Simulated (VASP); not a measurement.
# Os4N in VASP: relaxation of the atoms with PBEsol

Aim: the relaxation of the atoms of Os4N with PBEsol.

All numbers are computed with VASP 6.6.1; they aren't measurements. Logs are shortened: lines on timing, memory, paths and dates and some standing lists are left out, and cuts for length are marked.

### Step 1. The cell of the first run

The cell holds a slab with vacuum, 5 atoms: a = 2.701 Å, b = 2.701 Å, c = 25.617 Å, α = 90.00°, β = 90.00°, γ = 120.00°.

### Step 2. Relaxation of the atoms, PBEsol

Input file INCAR:

```
SYSTEM = Os4N
PREC = Accurate ; ENCUT = 520
EDIFF = 1E-7 ; ISMEAR = 0
SIGMA = 0.1 ; LREAL = .FALSE.
LASPH = .TRUE. ; NELM = 100
ALGO = Normal ; ISIF = 2
LWAVE = .FALSE. ; LCHARG = .FALSE.
LDIPOL = .TRUE. ; IDIPOL = 3
DIPOL = 0.5 0.5 0.497 ; GGA = PS
IBRION = 2 ; NSW = 90
EDIFFG = -0.03
```

Input file KPOINTS:

```
Automatic mesh
0
G
  12 12 1
  0 0 0
```

Input file POSCAR:

```
Os4N
1.0
    2.7013757170      0.0000000000      0.0000000000
   -1.3506878585      2.3394599961      0.0000000000
    0.0000000000      0.0000000000     25.6169921102
Os N
4 1
Selective dynamics
Direct
    0.6666666667      0.3333333333      0.3318110090  F F F
    0.3333333333      0.6666666667      0.4179126102  F F F
    0.0000000000      0.0000000000      0.5048642366  T T T
    0.6666666667      0.3333333333      0.5874816957  T T T
    0.3333333333      0.6666666667      0.6452558478  T T T
```

Potentials or basis: VASP PAW PBE potentials, release 64 (Os, N).

Started as:

```console
cat potpaw_PBE.64/Os/POTCAR potpaw_PBE.64/N/POTCAR > POTCAR
mpirun -np 1 vasp_std > vasp.out
```

OUTCAR:

```text
SYSTEM = Os4N
   PREC = Accurate
   ENCUT = 520
   EDIFF = 1E-7
   ISMEAR = 0
   LREAL = .FALSE.
   LASPH = .TRUE.
   NELM = 100
   ISIF = 2
   GGA = PS
   IBRION = 2
   NSW = 90
   EDIFFG = -0.03

 ion  position               nearest neighbor table
   1  0.667  0.333  0.332-   2 2.70   2 2.70   2 2.70
   2  0.333  0.667  0.418-   1 2.70   1 2.70   1 2.70   3 2.72   3 2.72   3 2.72
   3  0.000  0.000  0.505-   4 2.63   4 2.63   4 2.63   2 2.72   2 2.72   2 2.72
   4  0.667  0.333  0.587-   5 2.15   5 2.15   5 2.15   3 2.63   3 2.63   3 2.63
   5  0.333  0.667  0.645-   4 2.15   4 2.15   4 2.15

  LATTYP: Found a hexagonal cell.
 ALAT       =     2.7013757170
 C/A-ratio  =     9.4829430608

  Lattice vectors:

 A1 = (   2.7013757170,   0.0000000000,   0.0000000000)
 A2 = (  -1.3506878585,   2.3394599961,   0.0000000000)
 A3 = (   0.0000000000,   0.0000000000,  25.6169921102)

Analysis of symmetry for initial positions (statically):
=====================================================================
 Subroutine PRICEL returns:
 Original cell was already a primitive cell.

 Routine SETGRP: Setting up the symmetry group for a
 hexagonal supercell.

 Subroutine GETGRP returns: Found  6 space group operations
 (whereof  6 operations were pure point group operations)
 out of a pool of 24 trial point group operations.

The static configuration has the point symmetry C_3v.

Analysis of symmetry for dynamics (positions and initial velocities):
=====================================================================
 Subroutine PRICEL returns:
 Original cell was already a primitive cell.

 Routine SETGRP: Setting up the symmetry group for a
 hexagonal supercell.

 Subroutine GETGRP returns: Found  6 space group operations
 (whereof  6 operations were pure point group operations)
 out of a pool of 24 trial point group operations.

The dynamic configuration has the point symmetry C_3v.

Analysis of constrained symmetry for selective dynamics:
=====================================================================
 Subroutine PRICEL returns:
 Original cell was already a primitive cell.

 Routine SETGRP: Setting up the symmetry group for a
 hexagonal supercell.

 Subroutine GETGRP returns: Found  6 space group operations
 (whereof  6 operations were pure point group operations)
 out of a pool of 24 trial point group operations.

The constrained configuration has the point symmetry C_3v.

 Subroutine INISYM returns: Found  6 space group operations
 (whereof  6 operations are pure point group operations),
 and found     1 'primitive' translations

----------------------------------------------------------------------------------------

                                     Primitive cell

  volume of cell :     161.8933

  direct lattice vectors                    reciprocal lattice vectors
     2.701375717  0.000000000  0.000000000     0.370181754  0.213724535  0.000000000
    -1.350687858  2.339459996  0.000000000     0.000000000  0.427449070  0.000000000
     0.000000000  0.000000000 25.616992110     0.000000000  0.000000000  0.039036589

  length of vectors
     2.701375717  2.701375717 25.616992110     0.427449070  0.427449070  0.039036589

  position of ions in fractional coordinates (direct lattice)
     0.666666667  0.333333333  0.331811009
     0.333333333  0.666666667  0.417912610
     0.000000000  0.000000000  0.504864237
     0.666666667  0.333333333  0.587481696
     0.333333333  0.666666667  0.645255848

  ion indices of the primitive-cell ions
   primitive index   ion index
                 1           1
                 2           2
                 3           3
                 4           4
                 5           5

[... 45 lines left out ...]
  0.333333  0.250000  0.000000     12.000000
  0.333333  0.333333  0.000000      2.000000
   k-points           NKPTS =     19   k-points in BZ     NKDIM =     19   number of bands    NBANDS=     22
   number of dos      NEDOS =    301   number of ions     NIONS =      5
   total plane-waves  NPLWV =  76800
   dimension x,y,z NGX =    20 NGY =   20 NGZ =  192
   dimension x,y,z NGXF=    40 NGYF=   40 NGZF=  384
   ions per type =               4   1
   NGX,Y,Z   is equivalent  to a cutoff of  12.31, 12.31, 12.46 a.u.
   NGXF,Y,Z  is equivalent  to a cutoff of  24.62, 24.62, 24.92 a.u.
 SYSTEM =  Os4N
   PREC   = accura    normal or accurate (medium, high low for compatibility)
   ISTART =      0    job   : 0-new  1-cont  2-samecut
   ICHARG =      2    charge: 1-file 2-atom 10-const
   ISPIN  =      1    spin polarized calculation?
   LNONCOLLINEAR =      F non collinear calculations
   LSORBIT =      F    spin-orbit coupling
   LASPH  =      T    aspherical Exc in radial PAW
   ENCUT  =  520.0 eV  38.22 Ry    6.18 a.u.   5.02  5.02 47.63*2*pi/ulx,y,z
   NELM   =    100;   NELMIN=  2; NELMDL= -5     # of ELM steps
   EDIFF  = 0.1E-06   stopping-criterion for ELM
   LREAL  =      F    real-space projection
   EDIFFG = -.3E-01   stopping-criterion for IOM
   NSW    =     90    number of steps for IOM
   IBRION =      2    ionic relax: 0-MD 1-quasi-New 2-CG
   NFREE  =      1    steps in history (QN), initial steepest desc. (CG)
   ISIF   =      2    stress and relaxation
   ISYM   =      2    0-nonsym 1-usesym 2-fastsym
   POTIM  = 0.5000    time-step for ionic-motion
   TEBEG  =    0.0;   TEEND  =   0.0 temperature during run
   PSTRESS=    0.0 pullay stress
   NELECT =      37.0000    total number of electrons
   NUPDOWN=      -1.0000    fix difference up-down
   EMIN   =  10.00;   EMAX   =-10.00  energy-range for DOS
   EFERMI =   0.00;   METHOD = LEGACY
   ISMEAR =     0;   SIGMA  =   0.10  broadening in eV -4-tet -1-fermi 0-gaus
   EFERMI_NEDOS =   21; number of points for ismear=-14 and -15
   IALGO  =     38    algorithm
   IMIX   =      4    mixing-type and parameters
     AMIX     =   0.40;   BMIX     =  1.00
     AMIX_MAG =   1.60;   BMIX_MAG =  1.00
  volume/ion in A,a.u.               =      32.38       218.50
  Fermi-wavevector in a.u.,A,eV,Ry     =   1.000920  1.891464 13.630859  1.001840
  Thomas-Fermi vector in A             =   2.133308
   LORBIT       =      0    0 simple, 1 ext, 2 COOP (PROOUT), +10 PAW based schemes
   GGA     = PS    functional components
   LHFCALC =     F    Hartree Fock is set to
   AEXX    =    0.0000 exact exchange contribution
   IVDW    =     0    specifies the selected vdW correction
   LEPSILON=     F    determine dielectric tensor
   LRPA    =     F    only Hartree local field effects (RPA)
 conjugate gradient relaxation of ions
 non-spin polarized calculation
 Gauss-broadening in eV      SIGMA  =   0.10
  energy-cutoff  :      520.00
  volume of cell :      161.89
 maximum number of plane-waves:      4405
 NGX is ok and might be reduce to    20
   NGX =  9   NGY =  9   NGZ = 95

--------------------------------------- Ionic step        1  -------------------------------------------

 number of electron      37.0000001 magnetization

 Free energy of the ion-electron system (eV)
  ---------------------------------------------------
  ext. energy  EPLUGINS =         0.00000000
  ---------------------------------------------------
  free energy    TOTEN  =       -53.66783297 eV

  energy without entropy =      -53.65080208  energy(sigma->0) =      -53.65931753

------------------------ aborting loop because EDIFF is reached ----------------------------------------

  FORCE on cell =-STRESS in cart. coord.  units (eV):
  Direction    XX          YY          ZZ          XY          YZ          ZX
  --------------------------------------------------------------------------------------
  -------------------------------------------------------------------------------------
  Total       -2.0855989     -2.0855989     -3.3512987      0.0000000     -0.0000000     -0.0000000
  in kB      -20.6401394    -20.6401394    -33.1661427      0.0000000     -0.0000000     -0.0000000
  external PRESSURE =     -24.8154738 kB  Pullay stress =       0.0000000 kB
[... 20 lines left out ...]
  FREE ENERGIE OF THE ION-ELECTRON SYSTEM (eV)
  ---------------------------------------------------
  free  energy   TOTEN  =       -53.6678329727 eV

  energy  without entropy=      -53.6508020802  energy(sigma->0) =      -53.65931753

 dipolmoment           0.000000      0.000000     -0.007240 electrons x Angstroem

--------------------------------------- Ionic step        2  -------------------------------------------

 number of electron      37.0000002 magnetization

------------------------ aborting loop because EDIFF is reached ----------------------------------------
[... 67 lines left out ...]
  FREE ENERGIE OF THE ION-ELECTRON SYSTEM (eV)
  ---------------------------------------------------
  free  energy   TOTEN  =       -54.3074370178 eV

  energy  without entropy=      -54.2816315798  energy(sigma->0) =      -54.29453430

[... ionic steps 4 to 8 ...]

--------------------------------------- Ionic step        9  -------------------------------------------

 number of electron      37.0000000 magnetization

------------------------ aborting loop because EDIFF is reached ----------------------------------------
[... 73 lines left out ...]
--------------------------------------- Ionic step       11  -------------------------------------------

 number of electron      36.9999999 magnetization

 dipolmoment           0.000000      0.000000      0.076286 electrons x Angstroem

 Free energy of the ion-electron system (eV)
  ---------------------------------------------------
  ext. energy  EPLUGINS =         0.00000000
  ---------------------------------------------------
  free energy    TOTEN  =       -54.31464470 eV

  energy without entropy =      -54.28947088  energy(sigma->0) =      -54.30205779

 E-fermi :  -0.5803     XC(G=0):  -6.0863

 val. band max:       -0.5810182388   @ k =   0.2500   0.2500   0.0000
 cond. band min:      -0.5705482151   @ k =   0.4167   0.0833   0.0000
 fundamental gap:      0.0104700237
 Fermi energy:        -0.5802640859

 k-point     1 :       0.0000    0.0000    0.0000
  band No.  band energies     occupation
      1     -16.7617      2.00000
      2     -10.8430      2.00000
      3      -9.1381      2.00000
      4      -8.3464      2.00000
      5      -8.2260      2.00000
      6      -5.3261      2.00000
[... 464 lines left out ...]
     21       0.7585      0.00000
     22       1.2165      0.00000

------------------------ aborting loop because EDIFF is reached ----------------------------------------

 vacuum level on the upper side and lower side of the slab       (xc-potential included)         0.949        -1.189

  FORCE on cell =-STRESS in cart. coord.  units (eV):
  Direction    XX          YY          ZZ          XY          YZ          ZX
  --------------------------------------------------------------------------------------
  -------------------------------------------------------------------------------------
  Total       -1.1377918     -1.1377918     -2.2454582     -0.0000000      0.0000000     -0.0000000
  in kB      -11.2601620    -11.2601620    -22.2221878     -0.0000000      0.0000000     -0.0000000
  external PRESSURE =     -14.9141706 kB  Pullay stress =       0.0000000 kB
[... 20 lines left out ...]
  FREE ENERGIE OF THE ION-ELECTRON SYSTEM (eV)
  ---------------------------------------------------
  free  energy   TOTEN  =       -54.3146446990 eV

  energy  without entropy=      -54.2894708794  energy(sigma->0) =      -54.30205779

 reached required accuracy - stopping structural energy minimisation

 vacuum level on the upper side and lower side of the slab         6.919         4.735
```

It took 36 min on 1 thread of Intel Xeon 8259CL, shared host; peak memory 0.31 GiB.

What came out:

| Item | Value |
| --- | --- |
| Free energy | -54.3146 eV |
| Energy gained by relaxing | 129.4 meV/atom |
| Ionic steps | 11 |

The path:
| step | energy change (eV) | largest force on free atoms (eV/Å) | pressure (GPa) |
| --- | --- | --- | --- |
| 1 | 0.0000 | 5.6850 | -2.48 |
| 2 | -0.1256 | 5.0167 | 4.18 |
| 3 | -0.6396 | 0.3368 | -0.86 |
| 4 | -0.6395 | 0.3713 | -0.94 |
| 5 | -0.6446 | 0.1620 | -1.10 |
| 6 | -0.6447 | 0.1827 | -1.16 |
| 7 | -0.6453 | 0.1125 | -1.07 |
| 8 | -0.6454 | 0.0909 | -1.09 |
| 9 | -0.6459 | 0.0777 | -1.16 |
| 10 | -0.6467 | 0.0373 | -1.39 |
| 11 | -0.6468 | 0.0283 | -1.49 |

Final structure:
```
Os N
1.0
     2.70138    0.00000    0.00000
    -1.35069    2.33946    0.00000
     0.00000    0.00000   25.61699
Os N
4 1
Cartesian
  1.3507 0.7798 8.5000
  0.0000 1.5596 10.7057
  -1.3507 2.3395 12.8642
  1.3507 0.7798 15.2198
  0.0000 1.5596 16.4821
```

Caveat: the highest band isn't always empty, so the run may have too few bands; the PAW data sets were made with another functional, which shifts forces and pressure a little; spin-orbit coupling is left out, which moves the levels of the heavy elements.

Checking the settings:

The output of the VASP run above holds a warning:

```
Your highest band is occupied at some k-points! Unless you are
performing a calculation for an insulator or semiconductor, without
unoccupied bands, you have included TOO FEW BANDS!! Please increase
the parameter NBANDS in file INCAR to ensure that the highest band
is unoccupied at all k-points. It is always recommended to include
a few unoccupied bands to accelerate the convergence of
molecular-dynamics runs (even for insulators or semiconductors),
since the presence of unoccupied bands improves wavefunction
prediction and helps to suppress 'band-crossings'.
```

With 22 bands the highest one wasn't always empty. A run without an empty band can't tell whether further states should be occupied, and if they should, its results are off.

The run was repeated with this line in the INCAR, and nothing else changed:

```
NBANDS = 31
```

The warning no longer appears.

|  | first run | second run |
| --- | --- | --- |
| energy per atom, σ → 0 (eV) | -10.8604 | -10.8604 |
| pressure (GPa) | -1.49 | -1.53 |

Here the values hardly move, which could only be known by checking.

Both runs used VASP 6.6.1, the later one in a build with local bug fixes. The second took 11 min on one core of an Intel Xeon 6975P-C, on a shared host.
